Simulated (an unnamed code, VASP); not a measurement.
# Te2W: VASP beside the unnamed code, part 2 of 2

One calculation is typed for both programs; each brings its own data sets. How far apart do they land? The cell is taken from a series of runs on this material, whose earlier steps may have relaxed, scaled, displaced or heated it; both programs get it as it stands.

VASP 6.6.1 and the unnamed code.

So far: Starting point; VASP: zone-centre phonons, PBEsol, pair 1.

### Step 3. The unnamed code: zone-centre phonons, PBEsol, pair 1

Level of this step: the unnamed code beside VASP: Kohn-Sham DFT, plane waves, PBEsol (unnamed code).

The unnamed code runs on its PAW soft_1 files.

The same cell, functional and mesh now go to the unnamed code, which takes its cutoff from its data sets.

Input file input.yaml:

```yaml
crystal:
  lattice:
    - [3.3904037455, 0.0, 0.0]
    - [-1.6952018727, 2.9361757727, 0.0]
    - [0.0, 0.0, 31.0]
  atoms:
    - { symbol: W, position: [0.3333333333, 0.6666666667, 0.3225806452] }
    - { symbol: Te, position: [0.6666666667, 0.3333333333, 0.3824216875] }
    - { symbol: Te, position: [0.6666666667, 0.3333333333, 0.2627396029] }
  periodic: [true, true, false]
kpoints:
  mp_grid: { grid: [9, 9, 1] }
hamiltonian:
  xc: pbesol
  pseudopotentials: { kind: paw, paw: { folder: soft_1 }, xc_functional: pbe }
scf:
  occupations: { method: fixed }
output:
  eigenvalues: true
phonons:
  method: dfpt
```

Run with:

```sh
> dft run input.yaml --threads 4 --pin off --max-ram 16384MiB --backend cpu --events-out ev --progress --plain --runs-dir out
```

Numbers of over 12 decimals in the logs are rounded to 6 here.

Output:

```text
Warning: crystal.symmetry: narrowed to the stabiliser of the run's FFT grids — unitary ops 12 → 6. A phonons.method: dfpt run fills in the rows of the dynamical matrix that it does not solve by its symmetry operations, which is exact only for operations that map its FFT grids onto themselves: filled in by any other, the frequencies could depend on the order in which like atoms are typed, or, by more than the grids' own error, on where the crystal sits among the grids' points. Excluded: 6 operations. The run can therefore solve more perturbations, solve them on more k-points, or both, and cost more. [rest of the remark cut]
Engine: dft, aarch64-unknown-linux-gnu
Pseudopotentials: kind: paw
Pseudopotential: W, paw, valence charge 14, recommended cutoff 420 eV (normal), soft_1/W.paw
Pseudopotential: Te, paw, valence charge 16, recommended cutoff 420 eV (normal), soft_1/Te.paw
Functional definition: PBEsol
  exchange = pbesol_x
  correlation = pbesol_c
Crystal: 3 atoms, lattice volume = 308.599 Å³
Basis set: ecut = 420 eV, 6043 PW (Γ), exchange–correlation on 48×48×432 points (8 copies of the dense FFT grid, shifted against one another)
Bands: 28, of which v1, the nominal top of the filled ones, is band 23 counted from 1 (22 counted from 0)
Symmetry: 12 space group operations
k-points: 25 of 81 (irreducible under 2 space group operations, time reversal used)
Non-local potential: W, projectors of the file, l = 0: 3, l = 1: 2, l = 2: 2, l = 3: 1
Non-local potential: Te, projectors of the file, l = 0: 2, l = 1: 2, l = 2: 2, l = 3: 1
PAW form: soft (Blöchl's): semilocal exchange-correlation on the pseudo side does not see the compensation charge
PAW frozen core: W, regenerated for the run's functional, and the local potential with it (the file was generated under x = pbe(κ = 0.804, μ = 0.219515), c = pbe(β = 0.066725))
PAW frozen core: Te, regenerated for the run's functional, and the local potential with it (the file was generated under x = pbe(κ = 0.804, μ = 0.219515), c = pbe(β = 0.066725))
PAW one-centre angular grid: W, 590 points (default); XC on 64 Gauss nodes
PAW one-centre angular grid: Te, 590 points (default); XC on 64 Gauss nodes
Initial density: superposition of atomic densities (neutral atoms: chi_scale 0, normalization atom)
Initial wavefunctions: pseudopotential atomic-orbital guess
Functional: x = pbesol(κ = 0.804, μ = 0.123457), c = pbesol(β = 0.046)
SCF iter   1: F=—  HF=-24061.521678 eV  |F-HF|=—  |Δ(HF+E_count)|=         —  Δρ=1.56e-2  dr2=3.81e0  ethr=3.10e-3  ⟨swp⟩=7.3  Hψ=3679  notcnv=0  defer=68
preconditioner: auto → Resta (q_TF=auto, 1.987 Å⁻¹)  ε∞=2.3  [insulator: Δε(μ)=1.158 eV  Ē_g=8.007 eV  n_scr=18 (ndim 8)  ℏωp=9.0 eV  f_vac=0.740  ε∞_Penn≈2.3  vacuum switching on, ρ_ref=4.7e-3 e/Å³]
SCF iter   2: F=—  HF=-24061.394460 eV  |F-HF|=—  |Δ(HF+E_count)|=   1.27e-1  Δρ=1.84e-2  dr2=3.68e0  ethr=3.10e-3  ⟨swp⟩=5.7  Hψ=2103  notcnv=0  defer=61
SCF iter   3: F=—  HF=-24060.940107 eV  |F-HF|=—  |Δ(HF+E_count)|=   4.54e-1  Δρ=5.85e-3  dr2=1.70e-1  ethr=3.10e-3  ⟨swp⟩=4.2  Hψ=1350  notcnv=0  defer=71
SCF iter   4: F=—  HF=-24060.899437 eV  |F-HF|=—  |Δ(HF+E_count)|=   4.07e-2  Δρ=1.32e-3  dr2=3.92e-3  ethr=3.69e-4  ⟨swp⟩=3.9  Hψ=1518  notcnv=0  defer=75
SCF iter   5: F=—  HF=-24060.898685 eV  |F-HF|=—  |Δ(HF+E_count)|=   7.51e-4  Δρ=3.25e-4  dr2=4.38e-4  ethr=8.52e-6  ⟨swp⟩=4.3  Hψ=1624  notcnv=0  defer=75
SCF iter   6: F=—  HF=-24060.898766 eV  |F-HF|=—  |Δ(HF+E_count)|=   8.09e-5  Δρ=9.29e-5  dr2=3.38e-5  ethr=9.53e-7  ⟨swp⟩=3.4  Hψ=1346  notcnv=0  defer=75
SCF iter   7: F=—  HF=-24060.898776 eV  |F-HF|=—  |Δ(HF+E_count)|=   9.51e-6  Δρ=1.54e-5  dr2=1.39e-6  ethr=7.35e-8  ⟨swp⟩=3.4  Hψ=1469  notcnv=0  defer=75
SCF iter   8: F=—  HF=-24060.898768 eV  |F-HF|=—  |Δ(HF+E_count)|=   7.86e-6  Δρ=4.58e-6  dr2=8.46e-8  ethr=3.02e-9  ⟨swp⟩=4.2  Hψ=1692  notcnv=0  defer=72
SCF iter   9: F=—  HF=-24060.898768 eV  |F-HF|=—  |Δ(HF+E_count)|=  6.44e-10  Δρ=1.18e-6  dr2=4.80e-9  ethr=1.84e-10  ⟨swp⟩=4.0  Hψ=1680  notcnv=0  defer=72
SCF iter  10: F=—  HF=-24060.898768 eV  |F-HF|=—  |Δ(HF+E_count)|=   2.85e-9  Δρ=2.46e-7  dr2=2.83e-10  ethr=1.04e-11  ⟨swp⟩=3.8  Hψ=1547  notcnv=0  defer=72
SCF iter  11: F=-24060.898768 eV  HF=-24060.898768 eV  |F-HF|=1.06e-10  |Δ(HF+E_count)|=  2.73e-10  Δρ=7.18e-8  dr2=2.19e-11  ethr=1.00e-12  ⟨swp⟩=28.1  Hψ=7625  notcnv=0
SCF 1 converged in 11 iterations: F = -24060.898768 eV  dr2 = 2.19e-11
  greatest PAW one-centre occupation: 0.999 electrons in one spin orbital (limit 2), on the W atom at site 0 (counted from 0), in its partial waves of l = 0
DFPT response loops at Γ: preconditioner auto → none (the input reference at scf.mixing.eps_inf says where Resta's filter doesn't serve); β = 0.50; Broyden in place of MSR1
SCF converged after 11 iterations
Free energy (F): -24060.898768 eV
Harris-Foulkes:  -24060.898768 eV  (|F-HF|=1.06e-10)
Internal energy: -24060.898768 eV  (E = F + TS)
E sigma→0 (E₀):  -24060.898768 eV
Fermi energy:    -4.654802 eV
--- Per-component energies (eV) ---
  E_band       = -1404.238464
  E_kinetic    = 772.533169
  E_local      = -116507.165231  (includes V_loc(G=0)·N_el)
  E_nonlocal   = 116.090049
  E_hartree    = 57805.998923
  E_xc         = -510.492863
  E_vxc        = -437.068887  (∫ρ·V_xc dr)
  E_paw        = -17640.740536  (= ΣΔE_a)
  E_vpaw       = -960.625655  (= ΣTr[D̂ρ^β])
  E_aug_tail   = 0.000319  (compensation charges beyond the density's cutoff)
  E_ewald      = 51901.905923
  E_core_change = 0.971480  (= ΣΔE_core)
  E_smearing   = -0.000000  (= −TS)
  E_closure    = 0.000000  (closes the sum)
  Σ components = -24060.898768   (vs F -24060.898768, Δ=0.00e0)
--- Band table (eV; the first three rows and the last of 25) ---
  k-point 0: bands = [... 19 lower, -6.2050, -5.6210, -5.2251, -5.2251, -1.0047 (-1.0047°), -1.0047 (-1.0047°), -0.7457, -0.7457, ... 1 higher]
  k-point 1: bands = [... 19 lower, -6.0254, -5.5810, -5.5056, -5.3785, -1.8827, -1.6864 (-1.6864°), -1.1604 (-1.1604°), -0.8332, ... 1 higher]
  k-point 2: bands = [... 19 lower, -6.0943, -6.0574, -5.6856, -5.5553, -3.0351, -2.0841, -1.9045, -0.5678, ... 1 higher]
  k-point 24: bands = [... 19 lower, -7.9005, -7.2796, -6.2130, -5.0464, -3.3123, -2.3507, -2.1579, -0.6136, ... 1 higher]
  ° read free of the cell's end (the report's vacuum.weakly_bound_levels)
--- Phonons (Γ-DFPT): 6 representative perturbations + reference, on 25 of 81 k-points (Σ response iterations 26) ---
  ASR residual: 1.962e-4 → 0.000e0 eV/Å²; symmetrization residual: 2.629e-5 eV/Å²
  The last average, over the group as it would stand without the narrowing to the FFT grids, took up to 1.106e-5 eV/Å² of the zone centre's force constants
  ASR residual per site (eV/Å²): 1.96e-4 5.42e-5 4.37e-5
  Γ frequencies (cm⁻¹): 0.00 0.00 0.00 122.19 122.19 179.58 199.05 199.05 250.81
  non-analytic LO–TO correction: not included (Born effective charges unavailable; polar crystals: no LO–TO splitting at Γ)
```

Elapsed: 45 s, on 4 threads of Arm Neoverse V2, shared host; peak memory 1.1 GiB.

In the SCF lines HF is the Harris–Foulkes energy and dr2 the Hartree energy of the density residual, in eV; the loop may stop once dr2 is under the threshold and the program's other checks hold. Hψ counts applications of the Hamiltonian.

### Step 4. Comparison

Known differences besides the potentials themselves: fixed occupations in the unnamed code, narrow Gaussian smearing in VASP; the unnamed code cuts the interaction across the vacuum, VASP repeats the sheet with a dipole correction (LDIPOL); the data sets hold 46 valence electrons in the unnamed code (on its PAW soft_1 files) and 18 in VASP; the cutoff is 420 eV in the unnamed code and 600 eV in VASP; the unnamed code makes its cores anew for this functional, VASP keeps those of its PBE data sets. Total energies have different zeros and are not compared.

Compared:

```
                              quantity  unnamed  VASP  difference
frequency 1 of the sorted lists (cm⁻¹)     0.0  -22.6       +22.6
```

That frequency is where the two lists differ most. Here are all the zone-centre modes by rising frequency (cm⁻¹; imaginary ones negative). Three are rigid translations and should lie at zero:

```
program                                                      modes
 unnamed   0.0, 0.0, 0.0, 122.2, 122.2, 179.6, 199.1, 199.1, 250.8
   VASP  -22.6, 0.0, 0.0, 121.9, 121.9, 180.8, 198.6, 198.6, 255.2
```

Not compared: the zone-centre modes one by one (VASP has an acoustic mode far from zero). Where the cell holds vacuum, a pressure given here is an average over it and none of the material.

### Step 5. VASP: zone-centre phonons, PBEsol, pair 2

Second derivatives magnify differences that forces hide, and they need a tight electronic threshold.

Input file INCAR:

```
SYSTEM = Te2W
PREC = Accurate
ENCUT = 600
EDIFF = 1E-08
NELM = 120
ISMEAR = 0
SIGMA = 0.01
LREAL = .FALSE.
ALGO = Normal
GGA = PS
NBANDS = 15
LASPH = .TRUE.
LORBIT = 11
LWAVE = .FALSE.
LCHARG = .FALSE.
ISIF = 2
LDIPOL = .TRUE.
IDIPOL = 3
DIPOL = 0.5 0.5 0.323
LVHAR = .TRUE.
IBRION = 8
GGA_COMPAT = .FALSE.
EFERMI = MIDGAP
NELMDL = -8
KPAR = 2
```

Input file POSCAR:

```
Te2W
1.0
    3.4253563614      0.0000000000      0.0000000000
   -1.7126781807      2.9664456260      0.0000000000
    0.0000000000      0.0000000000     31.0000000000
W Te
1 2
Direct
    0.3333333333      0.6666666667      0.3225806452
    0.6666666666      0.3333333334      0.3819365766
    0.6666666666      0.3333333334      0.2632247138
```

Input file KPOINTS:

```
Automatic mesh
0
Gamma
9 9 1
0 0 0
```

PAW data sets: W and Te (PBE family, release 64).

Run with:

```sh
> mpirun -np 2 vasp_std
```

Output:

```text
[banner, memory and clock lines left out]
running    2 mpi-ranks, on    1 nodes
[...]
[... a notice as in an earlier step ...]

 LDA part: xc-table for (Slater+PW92), standard interpolation
 POSCAR, INCAR and KPOINTS ok, starting setup
[...]
entering main loop
       N       E                     dE             d eps       ncg     rms          rms(c)
DAV:   1     0.124830074926E+03    0.12483E+03   -0.58227E+03   360   0.933E+02
DAV:   2    -0.769461786185E+01   -0.13252E+03   -0.12255E+03   595   0.146E+02
DAV:   3    -0.214093745982E+02   -0.13715E+02   -0.13565E+02   479   0.576E+01
DAV:   4    -0.218238357614E+02   -0.41446E+00   -0.41224E+00   490   0.127E+01
[...]
DAV:  28    -0.210668097202E+02   -0.94789E-07    0.56993E-11   320   0.165E-04    0.787E-05
DAV:  29    -0.210668097627E+02   -0.42553E-07    0.28170E-10   292   0.114E-04    0.138E-04
DAV:  30    -0.210668097699E+02   -0.71984E-08    0.87919E-10   327   0.560E-05
   1 F= -.21066810E+02 E0= -.21066810E+02  d E =0.000000E+00
[...]
RMM:  10    -0.361319636481E-01    0.24948E-07    0.39247E-10  2276   0.246E-05    0.594E-06
RMM:  11    -0.361319221177E-01    0.41530E-07    0.69974E-09  2178   0.178E-05    0.194E-06
RMM:  12    -0.361319227122E-01   -0.59446E-09    0.32270E-09  2235   0.104E-05    0.698E-07
 first order change of Fermi-energy   0.43314E-04
 force on displaced ion       2 direction 1 :  -7.374  -0.000   0.001
 Linear response progress:
  Degree of freedom:   4/  4
       N       E                     dE             d eps       ncg     rms          rms(c)
RMM:   1    -0.120064759902E+00   -0.12006E+00    0.27560E-02  1045   0.172E+00
RMM:   2    -0.880430961384E-01    0.32022E-01   -0.76575E-03   604   0.664E-01    0.313E-01
RMM:   3    -0.829973785381E-01    0.50457E-02   -0.20791E-02   672   0.478E-01    0.242E-01
RMM:   4    -0.814123640933E-01    0.15850E-02   -0.14985E-03   586   0.163E-01    0.134E-01
[...]
RMM:  19    -0.818394536295E-01    0.27950E-06    0.70730E-08   660   0.427E-05    0.859E-06
RMM:  20    -0.818392249355E-01    0.22869E-06   -0.16609E-08   648   0.357E-05    0.451E-06
RMM:  21    -0.818392165382E-01    0.83973E-08    0.42845E-08   597   0.187E-05    0.271E-06
 first order change of Fermi-energy   0.10283E+00
 force on displaced ion       2 direction 3 :   0.000   0.000 -15.243
 Linear response finished
```

From OUTCAR (step 5):

```text
  Total        1.4197508      1.4197508     -0.1600793      0.0000000      0.0000000     -0.0000000
  in kB        7.2213578      7.2213578     -0.8142204      0.0000000      0.0000000     -0.0000000
  external PRESSURE =       4.5428317 kB  Pullay stress =       0.0000000 kB

 POSITION                                       TOTAL-FORCE (eV/Angst)
 -----------------------------------------------------------------------------------
     -0.00000      1.97763     10.00000        -0.000000     -0.000000      0.000000
      1.71268      0.98882     11.84003         0.000000      0.000000     -0.041750
      1.71268      0.98882      8.15997        -0.000000      0.000000      0.041750
 -----------------------------------------------------------------------------------
    total drift:                                0.000000     -0.000000     -0.000004

[... 1 part as in an earlier step ...]

[... 1 further part left out ...]
```

### Step 6. The unnamed code: zone-centre phonons, PBEsol, pair 2

The same cell, functional and mesh now go to the unnamed code, which takes its cutoff from its data sets.

The cell is taken from a series of runs on this material, whose earlier steps may have relaxed, scaled, displaced or heated it; both programs get it as it stands.

input.yaml, the sections that differ from step 3:

```yaml
crystal:
  lattice:
    - [3.4253563614, 0.0, 0.0]
    - [-1.7126781807, 2.966445626, 0.0]
    - [0.0, 0.0, 31.0]
  atoms:
    - { symbol: W, position: [0.3333333333, 0.6666666667, 0.3225806452] }
    - { symbol: Te, position: [0.6666666667, 0.3333333333, 0.3819365766] }
    - { symbol: Te, position: [0.6666666667, 0.3333333333, 0.2632247138] }
  periodic: [true, true, false]
# kpoints, hamiltonian, scf, output, phonons: as in step 3
```

Run with:

```sh
> dft run input.yaml --threads 4 --pin off --max-ram 16384MiB --backend cpu --events-out ev --progress --plain --runs-dir out
```

Output:

```text
[...]
Crystal: 3 atoms, lattice volume = 314.995 Å³
Basis set: ecut = 420 eV, 6127 PW (Γ), exchange–correlation on 48×48×432 points (8 copies of the dense FFT grid, shifted against one another)
Bands: 28, of which v1, the nominal top of the filled ones, is band 23 counted from 1 (22 counted from 0)
Symmetry: 12 space group operations
[...]
k-point 24: bands = [... 19 lower, -7.8808, -7.2919, -6.2027, -5.0999, -3.3066, -2.3697, -2.3288, -0.6622, ... 1 higher]
  ° read free of the cell's end (the report's vacuum.weakly_bound_levels)
[...]
ASR residual: 2.554e-4 → 0.000e0 eV/Å²; symmetrization residual: 4.306e-5 eV/Å²
[...]
ASR residual per site (eV/Å²): 2.55e-4 9.79e-5 9.74e-5
  Γ frequencies (cm⁻¹): 0.00 0.00 0.00 122.31 122.31 179.33 199.14 199.14 249.89
[...]
[key lines of the parts left out:]
SCF converged after 11 iterations
Free energy (F): -24060.939425 eV
Fermi energy:    -4.681660 eV
```

The job ended after 42 s (4 threads of Arm Neoverse V2, shared host; peak memory 1.2 GiB).

### Step 7. Comparison

What differs besides the data sets and the points named for the pairs above, as far as they apply: the data sets hold 46 valence electrons in the unnamed code (on its PAW soft_1 files) and 18 in VASP. Total energies have different zeros and are not compared.

Both answers:

```
                              quantity  unnamed  VASP  difference
frequency 1 of the sorted lists (cm⁻¹)     0.0  -22.1       +22.1
```

That frequency is where the two lists differ most. Here are all the zone-centre modes by rising frequency (cm⁻¹; imaginary ones negative). Three are rigid translations and should lie at zero:

```
program                                                      modes
 unnamed   0.0, 0.0, 0.0, 122.3, 122.3, 179.3, 199.1, 199.1, 249.9
   VASP  -22.1, 0.0, 0.0, 122.1, 122.1, 180.5, 198.7, 198.7, 254.1
```

Not compared: the zone-centre modes one by one (VASP has an acoustic mode far from zero). Where the cell holds vacuum, a pressure given here is an average over it and none of the material.

### Step 8. What came out

| Property | Result |
| --- | --- |
| difference in frequency 1 of the sorted lists (zone-centre phonons, PBEsol, pair 1) | 23 cm⁻¹ |
| difference in frequency 1 of the sorted lists (zone-centre phonons, PBEsol, pair 2) | 22 cm⁻¹ |

In words: The difference in frequency 1 of the sorted lists is 23 cm⁻¹ (zone-centre phonons, PBEsol, pair 1). The data sets hold unlike numbers of valence electrons (46 in the unnamed code and 18 in VASP), so part of the differences may come from the potentials. What causes the difference of the zone-centre phonons, PBEsol, pair 1 pair stays open here. What causes the difference of the zone-centre phonons, PBEsol, pair 2 pair stays open here. 1 further pair of this series is not shown here. Such differences can come from data sets, numerical settings and the points named under the comparisons, not from the functional's error against experiment.

### Rerun: the dipole correction in a response run

The input of VASP's phonon run in step 5 combines linear response (IBRION = 8) with the dipole correction (LDIPOL). VASP doesn't warn of that, but in this version the combination can spoil the modes that move atoms along the normal. The modes show it: a free slab can be moved in any direction at no cost, so three of them must be zero, yet only two lie within 10 cm⁻¹ of zero.

The rerun leaves the dipole correction out. Changes to INCAR:

```diff
-LDIPOL = .TRUE.
-IDIPOL = 3
-DIPOL = 0.5 0.5 0.323
-LVHAR = .TRUE.
-KPAR = 2
+KPAR = 4
```

KPAR shares the k points among the ranks. The runs side by side:

| run | LDIPOL |
| --- | --- |
| first run | on |
| rerun | off |
| finite displacements | on |

The modes in cm⁻¹, with imaginary ones negative and each column sorted, so that a row need not be the same vibration throughout:

| no. | first run | rerun | finite displacements | unnamed code, unchanged |
| --- | --- | --- | --- | --- |
| 1 | -22.1 | 0.0 | 0.0 | 0.0 |
| 2 | 0.0 | 0.0 | 0.0 | 0.0 |
| 3 | 0.0 | 0.0 | 0.0 | 0.0 |
| 4 | 122.1 | 122.1 | 122.1 | 122.3 |
| 5 | 122.1 | 122.1 | 122.1 | 122.3 |
| 6 | 180.5 | 180.4 | 180.5 | 179.3 |
| 7 | 198.7 | 198.7 | 198.6 | 199.1 |
| 8 | 198.7 | 198.7 | 198.6 | 199.1 |
| 9 | 254.1 | 249.2 | 249.4 | 249.9 |

Finite displacements (IBRION = 6) are an independent check, and do work with the dipole correction. Row by row, the rerun and that check differ by at most 0.2 cm⁻¹. The first run was on 2 MPI ranks of Intel Xeon Platinum 8481C at 2.70GHz (Sapphire Rapids), shared host. The new runs used another build of VASP 6.6.1, on 4 MPI ranks of AMD EPYC (Zen 3) in a virtual machine, shared host.

Other runs of this study shared this setting, and were rerun too (modes are numbered from the lowest):

| run | quantity | first | rerun |
| --- | --- | --- | --- |
| PBEsol phonon run, first cell vector 3.390 Å | mode 1 (cm⁻¹) | -22.6 | 0.0 |
|  | mode 9 (cm⁻¹) | 255.2 | 250.2 |

Row by row, the first run and the rerun differ most at no. 1 (-22.1 against 0.0 cm⁻¹). Row by row, the rerun and the unnamed code differ by at most 1.2 cm⁻¹. These values supersede the first ones. Other numbers and conclusions above still rest on the first settings, and may be off too.

[Lines on the potential files, build, host, timing and source positions are cut from VASP's logs without a mark.]

[Logs are printed without paths, hosts, clocks, repeated set-up lines and the standing remarks that a program may print on its own settings, such as how far it seeks lower states.]

[Hosts, paths, dates, database ids (printed as entryN), source tags and the programs' standing remarks are cut or masked in the printed files.]

[VASP runs that did not converge can be left out without a line of their own.]
